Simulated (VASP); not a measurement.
Runs of VASP 6.6.1 on Al5As. The structure is that of space group F-43m (No. 216), or close to it. The cells are those of the table. 

```tsv
task	cell	k mesh	cutoff (eV)	gap on the mesh (eV)	pressure (GPa)	relaxed volume (Å³/atom)
single point	a = 5.324 Å, angles 60.0°, 6 atoms	4 × 4 × 4	520	none	0.1	-
single point	a = 4.974 Å, angles 60.0°, 6 atoms	4 × 4 × 4	520	none	21.2	-
relaxation of cell and atoms	relaxed from a = 4.974 Å, angles 60.0°, 6 atoms	4 × 4 × 4	600	-	0.0	(a)
single point	a = 5.329 Å, angles 60.0°, 6 atoms	10 × 10 × 10	520	none	0.0	-
relaxation of cell and atoms	relaxed from a = 5.324 Å, angles 60.0°, 6 atoms	10 × 10 × 10	600	-	0.0	17.84
```

Alike in all rows: level PBE; potentials or basis VASP PAW PBE potentials, release 64 (Al, As); no spin polarisation; smearing gaussian 0.1 eV.

Q: Fill in the values left out.

A: (a) 17.86.

Caveats: some runs use coarse meshes; the bands computed are all filled at some k points, so no gap is given (some runs); the volume moved by over 15 % at a fixed basis, so the end points are rough (some runs).

A k mesh can miss the band edges, and the runs leave out spin-orbit coupling on As.

A gap of «none» marks levels without a gap at the run's occupations.

Wall-clock times with 6 atoms in the input: PBE single point (3 runs), 10 to 74 s each; PBE cell relaxation (2 runs), 36 s to 2.9 min each. They ran on one MPI rank of Intel Xeon 6975P-C. Launch command: `mpirun -np 1 vasp_std > vasp.out`. Each time covers all that its run computed. The hosts were shared with other jobs.

Refining the calculation:

There is a warning in the output of one of the VASP runs behind these results (Al5As, PBE, 4×4×4 mesh):

```
Your highest band is occupied at some k-points! Unless you are
performing a calculation for an insulator or semiconductor, without
unoccupied bands, you have included TOO FEW BANDS!! Please increase
the parameter NBANDS in file INCAR to ensure that the highest band
is unoccupied at all k-points. It is always recommended to include
a few unoccupied bands to accelerate the convergence of
molecular-dynamics runs (even for insulators or semiconductors),
since the presence of unoccupied bands improves wavefunction
prediction and helps to suppress 'band-crossings'.
```

With 14 bands the highest one wasn't always empty. A run without an empty band can't tell whether further states should be occupied, and if they should, its results are off.

So the calculation was run again with this line in the INCAR, and nothing else changed:

```
NBANDS = 20
```

The warning no longer appears.

|  | first run | second run |
| --- | --- | --- |
| energy per atom, σ → 0 (eV) | -3.6381 | -3.6403 |
| relaxed volume per atom (Å³) | 17.86 | 17.83 |

With the change the energy per atom falls by 0.0022 eV. As far as this setting goes, the second run's values are the better ones. But the second run ends far from its input cell, whose plane waves it kept, so it should be relaxed again from there. The other settings and the input cell are as before, and weren't tested.

Both runs used VASP 6.6.1, the later one in a build with local bug fixes that don't change this comparison. The second took 35 s on one core of an Intel Xeon 6975P-C, on a shared host.
